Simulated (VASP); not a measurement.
# WO3: excitons from the Bethe-Salpeter equation

Aim: the optical spectrum of WO3 with the electron-hole interaction. The cell has space group P6/mmm. The start is a cell from a database of measured crystal structures.

Main program and level: VASP 6.6.1; LDA, no spin polarisation; plane waves and PAW (W_sv_GW, O_GW), in the first sound run; inputs show where later runs differ.

This is a report of a sequence of runs, with most program output left out.

## (1) Starting point

Symmetry: P6/mmm, No. 191, hexagonal system. The conventional cell has a = 7.298 Å, b = 7.298 Å, c = 3.899 Å, α = 90.00°, β = 90.00°, γ = 120.00°. W has 6 O at 1.89 to 1.95 Å nearest. Nearest to O lie 2 W at 1.95 Å. O has 2 W at 1.89 Å nearest. Farther neighbours and most contacts between anions are not listed.

## (2) Ground state

The orbitals come from a self-consistent LDA run with a tight EDIFF and a narrow smearing. KPOINTS_OPT adds the bands along a path, which shows whether the mesh holds the band edges.

Input file INCAR:

```
SYSTEM = WO3
PREC = Accurate
ENCUT = 440
EDIFF = 1E-08
NELM = 100
ISMEAR = 0
SIGMA = 0.01
LREAL = .FALSE.
ALGO = Normal
GGA = CA
NBANDS = 60
LASPH = .TRUE.
LORBIT = 11
LWAVE = .TRUE.
LCHARG = .FALSE.
KPAR = 4
```

Input file POSCAR:

```
WO3
1.0
    7.2980000000      0.0000000000      0.0000000000
   -3.6490000000      6.3202533968      0.0000000000
    0.0000000000      0.0000000000      3.8990000000
W O
3 9
Direct
    0.5000000000      0.0000000000      0.0000000000
    0.5000000000      0.5000000000      0.0000000000
    0.0000000000      0.5000000000      0.0000000000
    0.5000000000      0.0000000000      0.5000000000
    0.5000000000      0.5000000000      0.5000000000
    0.0000000000      0.5000000000      0.5000000000
    0.2120000000      0.4240000000      0.0000000000
    0.7880000000      0.2120000000      0.0000000000
    0.5760000000      0.7880000000      0.0000000000
    0.7880000000      0.5760000000      0.0000000000
    0.2120000000      0.7880000000      0.0000000000
    0.4240000000      0.2120000000      0.0000000000
```

Input file KPOINTS:

```
Automatic mesh
0
Gamma
3 3 6
0 0 0
```

Input file KPOINTS_OPT:

```
Line mode
8
Line-mode
Reciprocal
  0.00000000   0.00000000   0.00000000 GAMMA
  0.50000000   0.00000000   0.00000000 M

  0.50000000   0.00000000   0.00000000 M
  0.33333333   0.33333333   0.00000000 K

  0.33333333   0.33333333   0.00000000 K
  0.00000000   0.00000000   0.00000000 GAMMA

  0.00000000   0.00000000   0.00000000 GAMMA
  0.00000000   0.00000000   0.50000000 A

  0.00000000   0.00000000   0.50000000 A
  0.50000000   0.00000000   0.50000000 L

  0.50000000   0.00000000   0.50000000 L
  0.33333333   0.33333333   0.50000000 H

  0.33333333   0.33333333   0.50000000 H
  0.00000000   0.00000000   0.50000000 A

  0.50000000   0.00000000   0.50000000 L
  0.50000000   0.00000000   0.00000000 M

  0.33333333   0.33333333   0.00000000 K
  0.33333333   0.33333333   0.50000000 H
```

PAW data sets: W_sv_GW and O_GW (LDA family, release 64).

Launch:

```sh
> mpirun -np 8 vasp_std
```

Elapsed: 1.9 min, on 8 MPI ranks of AMD EPYC 7R43, shared host; peak memory 1.9 GiB.

This step gave:

| Quantity | Value |
| --- | --- |
| free energy (TOTEN) | -125.5096 eV |
| Fermi energy | 0.9633 eV |
| pressure | -7.883 GPa |
| least gap on mesh and path | 0.4982 eV |
| least direct gap on mesh and path | 1.392 eV |

The highest empty bands on the path are converged less tightly, to about 0.1 eV. The electronic bands at the labelled points (eV, zero at the valence-band top; v1 is the highest filled band, c1 the lowest empty one):

```tsv
point	v4	v3	v2	v1	c1	c2	c3	c4
Γ	-1.09	-0.94	-0.89	-0.89	0.50	0.62	0.62	2.38
0.57 of the way	-1.17	-1.00	-0.99	-0.90	0.57	1.50	1.52	2.59
M	-1.18	-0.91	-0.87	-0.82	0.58	2.51	2.58	2.59
0.57 of the way	-1.21	-1.13	-0.96	-0.71	1.05	2.05	2.19	2.47
K	-1.32	-1.09	-1.09	-0.67	1.68	1.68	1.88	2.40
0.43 of the way	-1.22	-1.09	-1.05	-0.84	1.01	1.11	1.99	2.54
Γ	-1.09	-0.94	-0.89	-0.89	0.50	0.62	0.62	2.38
0.43 of the way	-1.30	-0.83	-0.77	-0.77	2.05	2.13	2.13	2.40
A	-1.29	-0.08	0.00	0.00	2.41	2.41	3.73	3.78
0.43 of the way	-1.22	-0.15	-0.08	-0.02	2.57	2.74	3.76	3.86
L	-0.59	-0.54	-0.44	-0.03	2.63	3.51	3.76	4.14
0.43 of the way	-0.66	-0.47	-0.35	-0.06	2.55	3.64	3.80	4.12
H	-0.84	-0.31	-0.22	-0.22	2.46	3.96	3.96	3.99
0.57 of the way	-1.20	-0.20	-0.06	-0.05	2.57	2.86	3.78	3.83
A	-1.29	-0.08	0.00	0.00	2.41	2.41	3.73	3.78
jump to L	-0.59	-0.54	-0.44	-0.03	2.63	3.51	3.76	4.14
0.43 of the way	-0.71	-0.64	-0.58	-0.48	2.61	2.74	3.42	3.50
M	-1.18	-0.91	-0.87	-0.82	0.58	2.51	2.58	2.59
jump to K	-1.32	-1.09	-1.09	-0.67	1.68	1.68	1.88	2.40
0.43 of the way	-0.81	-0.77	-0.77	-0.69	2.42	2.52	2.52	2.72
H	-0.84	-0.31	-0.22	-0.22	2.46	3.96	3.96	3.99
```

Of the projections kept (W, O), the largest for each band there; the rest of the weight can lie on other orbitals:

```tsv
point	v4	v3	v2	v1	c1	c2	c3	c4
Γ	O 0.92	O 0.95	O 0.95	O 0.95	W 1.00	W 1.00	W 1.00	W 0.73
M	O 0.93	O 0.94	O 0.95	O 0.97	W 1.00	W 0.69	W 0.69	W 0.71
K	O 0.93	O 0.97	O 0.97	O 0.97	W 0.76	W 0.76	W 0.75	W 0.77
Γ	O 0.92	O 0.95	O 0.95	O 0.95	W 1.00	W 1.00	W 1.00	W 0.73
A	O 0.92	O 1.00	O 1.00	O 1.00	W 0.73	W 0.73	W 0.62	W 0.62
L	O 0.97	O 0.97	O 0.98	O 1.00	W 0.71	W 0.73	W 0.62	W 0.74
```

The cell has a gap of 0.498 eV on mesh and path and a pressure of -7.9 GPa, which holds the misfit of the given cell and coordinates with this functional, and any error of cutoff, mesh and data sets. Spin-orbit coupling is left out, which can shift or reorder these edges. Forces of up to 0.31 eV/Å remain in these settings.

## (3) Empty bands

The next step needs empty bands that the ground-state run didn't converge, so the Hamiltonian is diagonalised exactly for NBANDS bands, in a single step. LOPTICS writes the k-derivatives of the orbitals (WAVEDER), which give the long-wavelength limit of the screening.

Input file INCAR:

```
SYSTEM = WO3
PREC = Accurate
ENCUT = 440
ISMEAR = 0
SIGMA = 0.01
LREAL = .FALSE.
GGA = CA
NBANDS = 416
LASPH = .TRUE.
ALGO = Exact
NELM = 1
LWAVE = .TRUE.
LCHARG = .FALSE.
LOPTICS = .TRUE.
NEDOS = 1000
CSHIFT = 0.1
```

POSCAR is that of step 2.

KPOINTS is that of step 2.

Launch:

```sh
> mpirun -np 8 vasp_std
```

Wall time 4.4 min (8 MPI ranks); peak memory 5.1 GiB; 35 min of CPU time.

The gap is read at the computed k points alone, so it is an upper bound if they miss the band edges.

A gap read on the k-mesh alone can miss the band edges.

This step gave:

```
gap on the k-mesh              : 0.4981 eV
least direct gap on the k-mesh : 1.392 eV
```

WAVECAR now holds 416 bands for 96 electrons. Its independent-particle dielectric tensor has xx, yy, zz = 8.5, 8.5, 12.8 on this mesh, which isn't tested for convergence in mesh or bands and lacks local fields.

## (4) G0W0

This step: G0W0 on LDA, no spin polarisation; plane waves and PAW (W_sv_GW, O_GW) (VASP 6.6.1).

One pass of GW corrects the levels to first order, with G and W from the starting orbitals. LWAVE keeps the quasiparticle levels in WAVECAR, and the W files hold the screened interaction for the next step.

Input file INCAR:

```
SYSTEM = WO3
PREC = Accurate
ENCUT = 440
ISMEAR = 0
SIGMA = 0.01
LREAL = .FALSE.
GGA = CA
NBANDS = 416
LASPH = .TRUE.
ALGO = EVGW0
NELMGW = 1
ENCUTGW = 100
NOMEGA = 48
PRECFOCK = Fast
NBANDSGW = 56
LWAVE = .TRUE.
LCHARG = .FALSE.
```

POSCAR is that of step 3.

KPOINTS is that of step 3.

Launch:

```sh
> mpirun -np 8 vasp_std
```

The job ended after 24 min (8 MPI ranks; peak memory 4.4 GiB; 3.2 h of CPU time).

Numbers from this step:

| Quantity | Value |
| --- | --- |
| quasiparticle gap on the mesh | 1.650 eV |
| smallest direct quasiparticle gap on the mesh | 2.594 eV |
| gap of the starting orbitals on the mesh | 0.4981 eV |

GW takes the gap from 0.498 to 1.650 eV. Spin-orbit coupling is left out. The value holds for 416 bands, ENCUTGW = 100 eV and this mesh, and isn't shown to be converged in them. VASP warns that the automatic setting of its frequency mesh failed and advises more k points, so the value is in doubt.

## (5) BSE, Tamm-Dancoff

This step: BSE on G0W0 on LDA, no spin polarisation; plane waves and PAW (W_sv_GW, O_GW) (VASP 6.6.1).

The Bethe-Salpeter equation adds the screened attraction of electron and hole to the quasiparticle pairs; ANTIRES = 0 leaves out the coupling to antiresonant pairs.

Input file INCAR:

```
SYSTEM = WO3
PREC = Accurate
ENCUT = 440
ISMEAR = 0
SIGMA = 0.01
LREAL = .FALSE.
GGA = CA
NBANDS = 416
LASPH = .TRUE.
ALGO = BSE
NBANDSO = 4
NBANDSV = 5
OMEGAMAX = 25
NEDOS = 1000
CSHIFT = 0.1
PRECFOCK = Fast
LWAVE = .FALSE.
LCHARG = .FALSE.
ENCUTGW = 100
ANTIRES = 0
```

POSCAR is that of step 4.

KPOINTS is that of step 4.

Launch:

```sh
> mpirun -np 8 vasp_std
```

Elapsed: 15 s, on 8 MPI ranks; peak memory 4.1 GiB.

Numbers from this step:

| Quantity | Value |
| --- | --- |
| lowest excitation | 2.293 eV |

The imaginary dielectric function has structure finer than the step of the table below, so its rows give means over 1 eV, whole bins alone (the curve runs from 0 to 25 eV). Peaks (eV: height): xx 2.6: 10.5, 4.4: 5.31; zz 2.3: 44.5.

From 4 filled and 5 empty bands alone, without any pair above OMEGAMAX = 25 eV, so strength is missing wherever others contribute; lines are broadened by CSHIFT, which also makes the tail under the first line. Table of imaginary dielectric function by photon energy; means over each step:

```tsv
photon energy (eV)	xx	zz
1	0.0487	0.288
2	0.759	12.2
3	2.79	2.90
4	2.42	3.39
5	2.75	0.430
6	0.546	0.405
7	0.0589	0.0414
8	0.0215	0.0212
9	0.0119	0.0132
10	0.00754	0.00897
11	0.00516	0.00643
12	0.00371	0.00478
13	0.00280	0.00367
14	0.00215	0.00288
15	0.00170	0.00231
16	0.00137	0.00188
17	0.00111	0.00155
18	9.4e-4	0.00129
```

Some of the lowest 40 states alone, with states under 2.5 meV apart joined, scaled to the strongest line shown. Lines of the exciton spectrum (strongest = 100):

```tsv
position (eV)	lines merged	oscillator strength
2.293	2	0.0
2.330	1	100
2.374	2	0.0
2.383	1	9.1
2.435	2	0.0
2.449	1	0.0
2.454	1	1.0
2.458	3	0.0
2.465	2	0.0
2.471	3	0.0
2.482	1	0.2
2.500	1	0.0
2.506	3	0.0
2.524	5	0.0
2.605	2	42
2.666	1	0.0
2.696	2	10
2.743	3	0.0
```

The lowest excitation lies at 2.293 eV, -301 meV against the direct gap of these orbitals, a distance that this coarse mesh makes far too large. It is dark; the first state with over 2 % of the strongest strength among the lowest 40 lies at 2.330 eV. Peak heights aren't converged with the mesh, least of all at the onset.

## (6) Without the electron-hole attraction

This step: BSE on G0W0 on LDA, without the electron-hole attraction, no spin polarisation; plane waves and PAW (W_sv_GW, O_GW) (VASP 6.6.1).

LADDER = .FALSE. removes the attraction and keeps the local fields, which shows what the attraction does.

Edit INCAR of step 5 so:

```diff
@@ -20 +20,2 @@
 ANTIRES = 0
+LADDER = .FALSE.
```

POSCAR is that of step 5.

KPOINTS is that of step 5.

Launch:

```sh
> mpirun -np 8 vasp_std
```

It took 10 s on 8 MPI ranks; peak memory 3 GiB.

Numbers from this step:

| Quantity | Value |
| --- | --- |
| lowest excitation | 2.595 eV |

The imaginary dielectric function has structure finer than the step of the table below, so its rows give means over 1 eV, whole bins alone (the curve runs from 0 to 25 eV). Peaks (eV: height): xx 3.0: 10.4, 5.4: 4.15; yy 3.0: 10.4, 5.2: 4.44; zz 2.7: 39.4, 4.5: 6.72.

From 4 filled and 5 empty bands alone, without any pair above OMEGAMAX = 25 eV, so strength is missing wherever others contribute; lines are broadened by CSHIFT, which also makes the tail under the first line. Imaginary dielectric function against photon energy; means over each step:

```tsv
photon energy (eV)	xx	yy	zz
1	0.0303	0.0303	0.148
2	0.172	0.172	1.71
3	3.12	3.12	12.0
4	0.977	0.978	3.30
5	3.54	3.62	1.82
6	1.32	1.30	0.692
7	0.207	0.208	0.0685
8	0.0311	0.0313	0.0292
9	0.0156	0.0157	0.0172
10	0.00943	0.00948	0.0114
11	0.00627	0.00633	0.00803
12	0.00446	0.00448	0.00590
13	0.00329	0.00331	0.00449
14	0.00251	0.00253	0.00350
15	0.00197	0.00199	0.00279
16	0.00157	0.00159	0.00226
17	0.00129	0.00129	0.00186
18	0.00106	0.00106	0.00155
19	8.9e-4	8.9e-4	0.00131
```

The lowest excitation lies at 2.595 eV, +302 meV against the Tamm-Dancoff singlet. It is dark; the first state with over 2 % of the strongest strength among the lowest 40 lies at 2.649 eV. Peak heights aren't converged with the mesh, least of all at the onset.

## (7) Independent quasiparticles

This step: BSE on G0W0 on LDA, independent quasiparticles, no spin polarisation; plane waves and PAW (W_sv_GW, O_GW) (VASP 6.6.1).

With LADDER and LHARTREE off the pairs don't interact at all, so the lowest line must equal the direct gap.

Edit INCAR of step 6 so:

```diff
@@ -21 +21,2 @@
 LADDER = .FALSE.
+LHARTREE = .FALSE.
```

POSCAR is that of step 6.

KPOINTS is that of step 6.

Launch:

```sh
> mpirun -np 8 vasp_std
```

The job ended after 5.4 s (8 MPI ranks; peak memory 2.9 GiB).

This step gave:

```yaml
lowest_excitation: 2.594 eV
```

The imaginary dielectric function has structure finer than the step of the table below, so its rows give means over 1 eV, whole bins alone (the curve runs from 0 to 25 eV). Peaks (eV: height): xx 3.0: 10.2, 4.9: 5.10, 5.4: 3.83; zz 2.7: 42.6, 4.5: 6.39.

From 4 filled and 5 empty bands alone, without any pair above OMEGAMAX = 25 eV, so strength is missing wherever others contribute; lines are broadened by CSHIFT, which also makes the tail under the first line. Imaginary dielectric function against photon energy; means over each step:

```tsv
photon energy (eV)	xx	zz
1	0.0308	0.152
2	0.176	1.86
3	3.15	12.0
4	1.00	3.31
5	3.63	1.65
6	1.19	0.655
7	0.195	0.0659
8	0.0299	0.0284
9	0.0152	0.0169
10	0.00921	0.0112
11	0.00616	0.00788
12	0.00438	0.00582
13	0.00323	0.00442
14	0.00247	0.00345
15	0.00194	0.00276
16	0.00155	0.00223
17	0.00127	0.00184
18	0.00105	0.00153
19	8.7e-4	0.00130
```

The lowest excitation lies at 2.594 eV, +301 meV against the Tamm-Dancoff singlet. It is dark; the first state with over 2 % of the strongest strength among the lowest 40 lies at 2.648 eV. Peak heights aren't converged with the mesh, least of all at the onset.

## (8) Summary

This step: BSE on G0W0 on LDA; plane waves and PAW (VASP 6.6.1).

Derived from the runs above.

Cost is wall time times ranks on a shared host, for this step alone, without the steps before it. Excitations by level:

```tsv
level	first excitation (eV)	cost (core minutes)
BSE, Tamm-Dancoff	2.293	1.95
without the electron-hole attraction	2.595	1.39
independent quasiparticles	2.594	0.72
```

## (9) Results

```yaml
bse_tamm_dancoff: lowest vertical excitation 2.293 eV; direct gap 2.594 eV
without_the_electron_hole_attraction: lowest vertical excitation 2.595 eV; direct gap 2.594 eV
independent_quasiparticles: lowest vertical excitation 2.594 eV; direct gap 2.594 eV
```

What this shows: The Bethe-Salpeter equation puts the lowest vertical singlet excitation at 2.293 eV, 0.30 eV below the direct gap of 2.594 eV; the states within 10 meV of it carry 0 % of the strength of the strongest such group among the lowest 40 states. The attraction moves the centre of weight of eps2 xx over the computed range by -0.44 eV against the run without the attraction, a shift that holds the same mesh error. The binding energy was not obtained: in a well-screened crystal the exciton spreads over many cells, and on this mesh its distance from the gap is set by the mesh and is far too large. On such a mesh the heights of single peaks aren't converged either. Bands, response cutoff and mesh of the GW step weren't tested in this session. Only vertical pairs enter; the least gap on the mesh is indirect, 1.650 eV, and its phonon-assisted absorption is absent. Only the bands set by NBANDSO and NBANDSV form pairs, and any pair above OMEGAMAX = 25 eV is dropped, so the spectrum is that of this window; the window can cut degenerate bands, and the ratio of directions in the curves is that of the window, not of the crystal. VASP warned in the GW step that its automatic frequency mesh may not suit quasiparticle energies. Spin-orbit coupling is left out; with W in the cell it can split or shift band edges, by an amount that depends on which atoms form them and isn't tested here. The given cell is kept, although it stands at -7.9 GPa at LDA and ENCUT = 440 eV, which holds the mismatch of the given cell with this functional and any basis-set error. The atoms weren't relaxed and carry forces of up to 0.31 eV/Å at LDA in the first static run, so the numbers belong to the given coordinates, and a relaxation would change them. Not tabulated here, as repeats of values shown or as unfit to read for their mesh, reference level or band range: eps2 curves (empty bands); eps1 curves and static values (BSE, empty bands, independent quasiparticles, without the electron-hole attraction); exciton binding energies (BSE); line lists of runs without attraction (independent quasiparticles, without the electron-hole attraction).

## Rerun on a finer frequency grid

One thing was left open. The log of the run of step 4 says:

```text
 -----------------------------------------------------------------------------
|                                                                             |
|           W    W    AA    RRRRR   N    N  II  N    N   GGGG   !!!           |
|           W    W   A  A   R    R  NN   N  II  NN   N  G    G  !!!           |
|           W    W  A    A  R    R  N N  N  II  N N  N  G       !!!           |
|           W WW W  AAAAAA  RRRRR   N  N N  II  N  N N  G  GGG   !            |
|           WW  WW  A    A  R   R   N   NN  II  N   NN  G    G                |
|           W    W  A    A  R    R  N    N  II  N    N   GGGG   !!!           |
|                                                                             |
|     Automatic setting of frequency mesh for GW failed. Frequency mesh       |
|     properly not suitable for determining QP energies. Consider             |
|     increasing number of kpoints.                                           |
|                                                                             |
 -----------------------------------------------------------------------------
```

NOMEGA = 48 has to cover frequencies up to 180 eV, and near 10 eV its points are 0.95 eV apart. Its first step, 1.08 eV, is too large beside a starting gap of 0.50 eV. The warning suggests more k points, but the grid itself can be refined on the same mesh. A coarse grid also brings a wide broadening, because the default CSHIFT goes as OMEGAMAX/NOMEGA, and that shifts the quasiparticle levels.

The cure is more frequencies, with the end of the grid's dense part (OMEGAMAX) set by hand. CSHIFT is fixed as well, or the broadening would change with every grid. After a fresh ground state and empty bands, the GW step runs with these changes:

```diff
-NOMEGA = 48
+NOMEGA = 384
+MAXMEM = 1400
+OMEGAMAX = 30
+CSHIFT = 0.2
```

MAXMEM only caps each rank's memory. The series that tests it:

| run | NOMEGA | OMEGAMAX (eV) | CSHIFT (eV) | spacing near 10 eV (eV) | grid warning | gap (eV) | wall time |
| --- | --- | --- | --- | --- | --- | --- | --- |
| first run | 48 | default | default | 0.95 | yes | 1.650 | 24 min |
| the same again | 48 | default | default | 0.95 | yes | 1.650 | 8.9 min |
| test | 192 | 30 | 0.4 | 0.19 | no | 1.292 | 12 min |
| test | 192 | 30 | 0.2 | 0.19 | no | 1.255 | 10 min |
| rerun | 384 | 30 | 0.2 | 0.15 | no | 1.262 | 16 min |

Doubling the grid from 192 to 384 points moves the gap by 7 meV, and the warning is gone. Halving the broadening from 0.4 to 0.2 eV moves it by 37 meV. That leaves about 0.04 eV of doubt from the frequency integration. The first run was on 8 MPI ranks of AMD EPYC 7R43 (Zen 3), shared host. The new runs used another build of VASP 6.6.1, on 32 MPI ranks of AMD EPYC (Zen 3) in a virtual machine, shared host.

The Bethe-Salpeter steps read the quasiparticle levels and the screening, so they were run again on the new ones:

| step | lowest excitation, first (eV) | rerun (eV) | below the direct gap, first (eV) | below it, rerun (eV) | wall time |
| --- | --- | --- | --- | --- | --- |
| BSE, Tamm-Dancoff | 2.293 | 1.949 | 0.301 | 0.238 | 15 s → 8.1 s |
| without the electron-hole attraction | 2.595 | 2.187 | -0.001 | -0.001 | 10 s → 6.8 s |
| independent quasiparticles | 2.594 | 2.187 | 0.000 | 0.000 | 5.4 s → 4.4 s |

The quasiparticle gap on this mesh is 1.26 eV, not 1.65 eV: the first grid put it 0.39 eV (31 %) too high. The GW correction to the starting gap is +0.76 eV in place of +1.15 eV. The smallest direct gap goes from 2.59 to 2.19 eV. Any other number above that rests on the quasiparticle levels is still that of the coarse grid. The reruns keep the bands, response cutoff and k mesh of the first, so they say nothing about convergence in those.

[Lines on the potential files, build, host, timing and source positions are cut from VASP's logs without a mark.]

[Logs are printed without paths, hosts, clocks, repeated set-up lines and the standing remarks that a program may print on its own settings, such as how far it seeks lower states.]

[Hosts, paths, dates, database ids (printed as entryN), source tags and the programs' standing remarks are cut or masked in the printed files.]

[Pressures printed for these runs are not shown converged in the cutoff: they can be off by several GPa and have the wrong sign.]

[In band tables of VASP the shares of atoms and orbitals are scaled to a sum of 1 inside the atoms' spheres.]
